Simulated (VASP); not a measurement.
# Native point defects of InSe, part 6 of 12

Aim: formation energies of the vacancies and antisites of InSe, in the two limits of its composition. The start is a cell from a database of measured crystal structures.

VASP 6.6.1, plane waves and PAW; the level of theory is named at each step.

So far. Step 6 (Reference Se): The run ended after 21 ionic steps, 0.127 eV below its first step, once forces and stress met EDIFFG = -0.02. Step 6 (Reference Se): Energy at zero smearing: -11.54989 eV.

The database entry behind the starting cell differs from later determinations by our own check (c about 1.7 % long), so it need not match the best structure at ambient conditions.

### Step 8. Going on with the relaxation, 31 atoms

Level of this step: PBEsol, spin-polarised, with small moments to start from; plane waves and PAW (In, Se) (VASP).

The relaxation goes on from where it stopped.

INCAR

```
SYSTEM = In15Se16
PREC = Normal
ENCUT = 300
EDIFF = 1E-05
NELM = 120
ISMEAR = 0
SIGMA = 0.05
LREAL = Auto
ALGO = Fast
GGA = PS
ISPIN = 2
MAGMOM = 0 0 0 0 0 0 0 0.6 0 0 0 0 0 0 0 0 0 0 0 0.6 0.6 0.6 0 0 0 0 0 0 0 0 0
LORBIT = 11
LWAVE = True
LCHARG = .TRUE.
NCORE = 8
IBRION = 1
NSW = 50
ISIF = 2
EDIFFG = -0.03
POTIM = 0.3
MAXMIX = 40
ISYM = 0
```

POSCAR

```
In15Se16
1.0
    8.0572075968      0.0000000000      0.0000000000
   -4.0286037984      6.9777464624      0.0000000000
    0.0000000000      0.0000000000     17.0140360012
In Se
15 16
Direct
    0.3220076121      0.6561284944      0.8472759035
    0.8364730734      0.1659351433      0.8491708718
    0.8394096394      0.6556493403      0.8492803456
    0.1662222832      0.3350021220      0.3316349099
    0.1654319202      0.8321077827      0.3308019033
    0.6674257594      0.3348843106      0.3315473938
    0.6664074453      0.8333681644      0.3301870854
    0.3383470356      0.1857357368      0.6233653366
    0.3534213895      0.6907789191      0.6833787362
    0.8278491409      0.1578272380      0.6810603036
    0.8356935447      0.6897005678      0.6850450970
    0.1674745102      0.3330391132      0.1681305685
    0.1670381834      0.8347783566      0.1668403214
    0.6649568818      0.3332696127      0.1677588587
    0.6654571980      0.8313587883      0.1670045693
    0.3326477002      0.1665947344      0.4077426308
    0.3343192704      0.6683810422      0.4071786640
    0.8324050560      0.1659312283      0.4068137359
    0.8331459485      0.6680082128      0.4073125682
    0.1961751659      0.2897895883      0.8641110860
    0.1663137693      0.8251686864      0.9192801508
    0.6055051239      0.2923509721      0.8719168892
    0.6639079435      0.8239665669      0.9164853424
    0.3334389488      0.1677395296      0.0914782350
    0.3320017081      0.6658824368      0.0923140140
    0.8333551804      0.1671153358      0.0933126000
    0.8334207655      0.6661205269      0.0920846496
    0.1574849280      0.3632038005      0.5969807349
    0.1616519892      0.8261399491      0.5975720345
    0.6975242313      0.3603111708      0.5990279268
    0.6681783537      0.8354999089      0.5945635533
```

KPOINTS

```
Automatic mesh
0
Gamma
2 2 1
0 0 0
```

The projector-augmented-wave data sets are In and Se (PBE family, release 64).

The run is started by

```
mpirun -np 8 vasp_std
```

The log of the run:

```text
[... set-up lines as in an earlier step ...]
 entering main loop
       N       E                     dE             d eps       ncg     rms          rms(c)
DAV:   1     0.601473532779E+03    0.60147E+03   -0.36752E+04  1392   0.827E+02
DAV:   2    -0.482888479688E+02   -0.64976E+03   -0.62590E+03  1701   0.168E+02
DAV:   3    -0.119839279499E+03   -0.71550E+02   -0.70655E+02  1624   0.615E+01
DAV:   4    -0.121943261854E+03   -0.21040E+01   -0.20841E+01  1720   0.110E+01
[...]
RMM:  15    -0.117819231309E+03   -0.25161E-03   -0.33040E-04  1346   0.306E-02    0.231E-02
RMM:  16    -0.117819281894E+03   -0.50586E-04   -0.15071E-04  1314   0.186E-02    0.158E-02
RMM:  17    -0.117819290786E+03   -0.88922E-05   -0.40910E-05  1011   0.109E-02
   1 F= -.11781929E+03 E0= -.11781583E+03  d E =-.117819E+03  mag=     0.4561
[... from here on, the cycles between the ionic steps are left out ...]
   2 F= -.11782005E+03 E0= -.11781657E+03  d E =-.759820E-03  mag=     0.4550
   5 F= -.11782330E+03 E0= -.11781979E+03  d E =-.102869E-02  mag=     0.4558
   9 F= -.11782587E+03 E0= -.11782235E+03  d E =-.611287E-03  mag=     0.4574
  13 F= -.11782933E+03 E0= -.11782580E+03  d E =-.125599E-02  mag=     0.4586
  17 F= -.11783033E+03 E0= -.11782679E+03  d E =0.637861E-03  mag=     0.4588
  21 F= -.11783314E+03 E0= -.11782960E+03  d E =-.865802E-03  mag=     0.4585
  25 F= -.11783208E+03 E0= -.11782854E+03  d E =0.148372E-02  mag=     0.4584
  29 F= -.11783306E+03 E0= -.11782954E+03  d E =0.105730E-03  mag=     0.4590
  33 F= -.11783280E+03 E0= -.11782925E+03  d E =-.254777E-03  mag=     0.4585
  37 F= -.11783370E+03 E0= -.11783015E+03  d E =-.446384E-03  mag=     0.4597
  41 F= -.11783305E+03 E0= -.11782948E+03  d E =0.176925E-02  mag=     0.4587
  45 F= -.11783460E+03 E0= -.11783108E+03  d E =-.185350E-02  mag=     0.4602
  49 F= -.11783128E+03 E0= -.11782765E+03  d E =0.237471E-03  mag=     0.4569
  50 F= -.11783097E+03 E0= -.11782732E+03  d E =0.306472E-03  mag=     0.4561
 BRION: g(F)=  0.175E-03 g(S)=  0.000E+00 retain N=  3 mean eig= 3.25
 eig:   3.959  3.432  2.355
 writing wavefunctions
```

Wall time 8.5 min (8 MPI ranks of AMD EPYC 7R43, shared host); peak memory 1.1 GiB.

OUTCAR, selected parts (step 8):

```text
 spin component 1
 k-point     1 :       0.0000    0.0000    0.0000
  band No.  band energies     occupation
    ...
     66       1.1578      1.00000
     67       1.3478      1.00000
     68       1.5184      1.00000
     69       1.8633      1.00000
     70       1.9999      1.00000
     71       2.3781      0.15396
     72       2.6251      0.00000
     73       3.0109      0.00000
     74       3.3377      0.00000
     75       3.5685      0.00000
    ...

 k-point     2 :       0.5000    0.0000    0.0000
  band No.  band energies     occupation
    ...
     67       1.4151      1.00000
     68       1.5683      1.00000
     69       1.7231      1.00000
     70       2.0568      1.00000
     71       2.3019      0.87245
     72       3.7998      0.00000
     73       4.1336      0.00000
     74       4.1900      0.00000
     75       4.2213      0.00000
     76       4.2297      0.00000
    ...

  Total        2.8365458      1.3439840     -2.9529051      0.0353174     -0.5296408      0.0677596
  in kB        4.7510904      2.2511145     -4.9459873      0.0591551     -0.8871252      0.1134944
  external PRESSURE =       0.6854059 kB  Pullay stress =       0.0000000 kB

 POSITION                                       TOTAL-FORCE (eV/Angst)
 -----------------------------------------------------------------------------------
     -0.04450      4.55235     14.41811        -0.001545     -0.012987     -0.001885
      6.07811      1.13764     14.44019        -0.001915     -0.010566      0.000460
      4.12362      4.54788     14.44368         0.002457     -0.016657     -0.005022
     -0.01265      2.34112      5.64970        -0.003201      0.001559      0.007746
     -2.02227      5.80897      5.63556         0.002894      0.004367      0.008380
      4.02965      2.33898      5.65400         0.000449      0.005606      0.008003
      2.00911      5.81852      5.62488        -0.001912      0.004203      0.004049
      1.97980      1.31621     10.53990         0.002003      0.009762     -0.052357
      0.05699      4.82688     11.63310        -0.000204      0.003060     -0.002896
      6.03155      1.12935     11.59152         0.001362      0.001973     -0.006163
      3.96327      4.81623     11.65835         0.002206      0.005651     -0.005816
      0.00240      2.32687      2.86706         0.003178     -0.001080      0.007763
     -2.01870      5.82761      2.85026         0.000155      0.000330      0.011889
      4.01162      2.32537      2.87181        -0.001889      0.001930      0.007509
[...]
-----------------------------------------------------------------------------------
    total drift:                               -0.016319      0.031912     -0.031761

  FREE ENERGIE OF THE ION-ELECTRON SYSTEM (eV)
  ---------------------------------------------------
  free  energy   TOTEN  =      -117.8309692789 eV

  energy  without entropy=     -117.8236722863  energy(sigma->0) =     -117.82732078

 magnetization (x)
# of ion       s       p       d       tot
------------------------------------------
    1       -0.001  -0.001   0.002   0.000
    2       -0.002   0.011   0.008   0.017
    3       -0.001  -0.001   0.002   0.000
    4        0.000   0.001   0.000   0.001
    5        0.000   0.001   0.000   0.001
    6        0.000   0.001   0.000   0.001
    7        0.000   0.001   0.000   0.001
    8        0.000  -0.000   0.001   0.000
    9        0.003   0.002   0.000   0.005
   10        0.037   0.032   0.001   0.070
   11        0.002   0.002   0.000   0.005
   12       -0.000   0.001   0.000   0.001
   13        0.000   0.000   0.000   0.001
[...]
--------------------------------------------------
tot          0.045   0.262   0.015   0.322

[... 5 parts as in an earlier step ...]

[... 12 further parts left out ...]
[key lines of the parts left out:]
E-fermi :   2.3421
```

Step by step (22 of 50):

```tsv
step	energy less that of the first step (eV)	largest force (eV/Å)
1	0.0000	0.0680
3	-0.0024	0.0551
6	-0.0047	0.0561
8	-0.0060	0.0561
10	-0.0077	0.0501
13	-0.0100	0.0495
15	-0.0106	0.0496
17	-0.0110	0.0539
20	-0.0130	0.0549
22	-0.0120	0.0555
24	-0.0143	0.0612
27	-0.0144	0.0613
29	-0.0138	0.0592
31	-0.0136	0.0569
34	-0.0141	0.0612
36	-0.0140	0.0587
38	-0.0146	0.0568
41	-0.0138	0.0566
43	-0.0146	0.0617
45	-0.0153	0.0622
48	-0.0122	0.0548
50	-0.0117	0.0533
```

The atoms that moved most (Å):

```tsv
atom	dx	dy	dz	length
In8	0.002	0.020	-0.066	0.069
Se22	0.002	-0.027	-0.022	0.035
Se31	0.003	0.023	0.026	0.035
Se30	0.012	0.020	-0.022	0.032
In10	-0.003	0.028	0.004	0.028
Se21	0.002	-0.018	-0.021	0.028
In3	0.002	-0.027	-0.006	0.028
Se20	0.007	-0.021	-0.016	0.027
```

The relaxed structure:

```xyz
31
Lattice="8.0572 0.0000 0.0000 -4.0286 6.9777 0.0000 0.0000 0.0000 17.0140" Properties=species:S:1:pos:R:3 pbc="T T T"
In   -0.0445    4.5523   14.4181
In    6.0781    1.1376   14.4402
In    4.1236    4.5479   14.4437
In   -0.0127    2.3411    5.6497
In   -2.0223    5.8090    5.6356
In    4.0297    2.3390    5.6540
In    2.0091    5.8185    5.6249
In    1.9798    1.3162   10.5399
In    0.0570    4.8269   11.6331
In    6.0315    1.1294   11.5915
In    3.9633    4.8162   11.6584
In    0.0024    2.3269    2.8671
In   -2.0187    5.8276    2.8503
In    4.0116    2.3254    2.8718
In    2.0142    5.8009    2.8462
Se    2.0069    1.1650    6.9469
Se   -0.0025    4.6668    6.9347
Se    6.0391    1.1587    6.9332
Se    4.0193    4.6643    6.9373
Se    0.4206    2.0013   14.6856
Se   -1.9821    5.7395   15.6199
Se    3.7031    2.0129   14.8128
Se    2.0349    5.7318   15.5834
Se    2.0085    1.1714    1.5698
Se   -0.0118    4.6488    1.5797
Se    6.0359    1.1682    1.5960
Se    4.0352    4.6443    1.5778
Se   -0.2047    2.5513   10.1391
Se   -2.0284    5.7739   10.1617
Se    4.1802    2.5344   10.1702
Se    2.0209    5.8527   10.1417
```

The run used up its steps with a largest force of 0.05 eV/Å at its last finished step, short of the threshold. The session uses it under a looser, picked bar, without proof that a minimum is near.

### Finishing the relaxation

The relaxation in step 8 stopped after 50 ionic steps without meeting its force threshold of 0.03 eV/Å, because NSW = 50 allowed no more. The sign is a missing line: its log doesn't end with «reached required accuracy». So its last structure isn't yet a minimum, and its CONTCAR becomes the POSCAR of a further run.

The new tries, beside the failed run:

| run | outcome | wall time |
| --- | --- | --- |
| first run | not converged after 50 ionic steps | 8.5 min |
| a restart from CONTCAR | converged after 152 ionic steps | 35 min |

The first run was on 8 MPI ranks of AMD EPYC 7R43 (Zen 3), shared host. The rerun used another build of VASP 6.6.1, on 8 MPI ranks of AMD EPYC (Zen 3) in a virtual machine, shared host. The input that worked differs from the first in these lines:

```diff
-NSW = 50
+NSW = 200
```

Started by `mpirun -np 8 vasp_std`, it ends with:

```text
RMM:   2    -0.117877735287E+03   -0.13025E-03   -0.15030E-03  1392   0.997E-02    0.338E-02
RMM:   3    -0.117877755539E+03   -0.20253E-04   -0.17820E-04  1416   0.372E-02    0.239E-02
RMM:   4    -0.117877759622E+03   -0.40825E-05   -0.31641E-05   959   0.140E-02
 152 F= -.11787776E+03 E0= -.11787392E+03  d E =-.515984E-03  mag=     0.4622
 BRION: g(F)=  0.901E-04 g(S)=  0.000E+00 retain N=  3 mean eig= 3.20
 eig:   3.358  3.358  2.876
 reached required accuracy - stopping structural energy minimisation
 writing wavefunctions
```

Among its results: energy -117.8739 eV; no gap; pressure 0.03 GPa; moment of the cell 0.462 μB. The further steps changed the free energy by -46.8 meV for the cell. Wherever the unfinished run's energy is used above, it is off by that much.

[end of part 6 of 12]

[Lines on the potential files, build, host, timing and source positions are cut from VASP's logs without a mark.]

[Logs are printed without paths, hosts, clocks, repeated set-up lines and the standing remarks that a program may print on its own settings, such as how far it seeks lower states.]

[Hosts, paths, dates, database ids (printed as entryN), source tags and the programs' standing remarks are cut or masked in the printed files.]

[In band tables of VASP the shares of atoms and orbitals are scaled to a sum of 1 inside the atoms' spheres.]

[Runs that stopped without an error message from VASP are left out.]
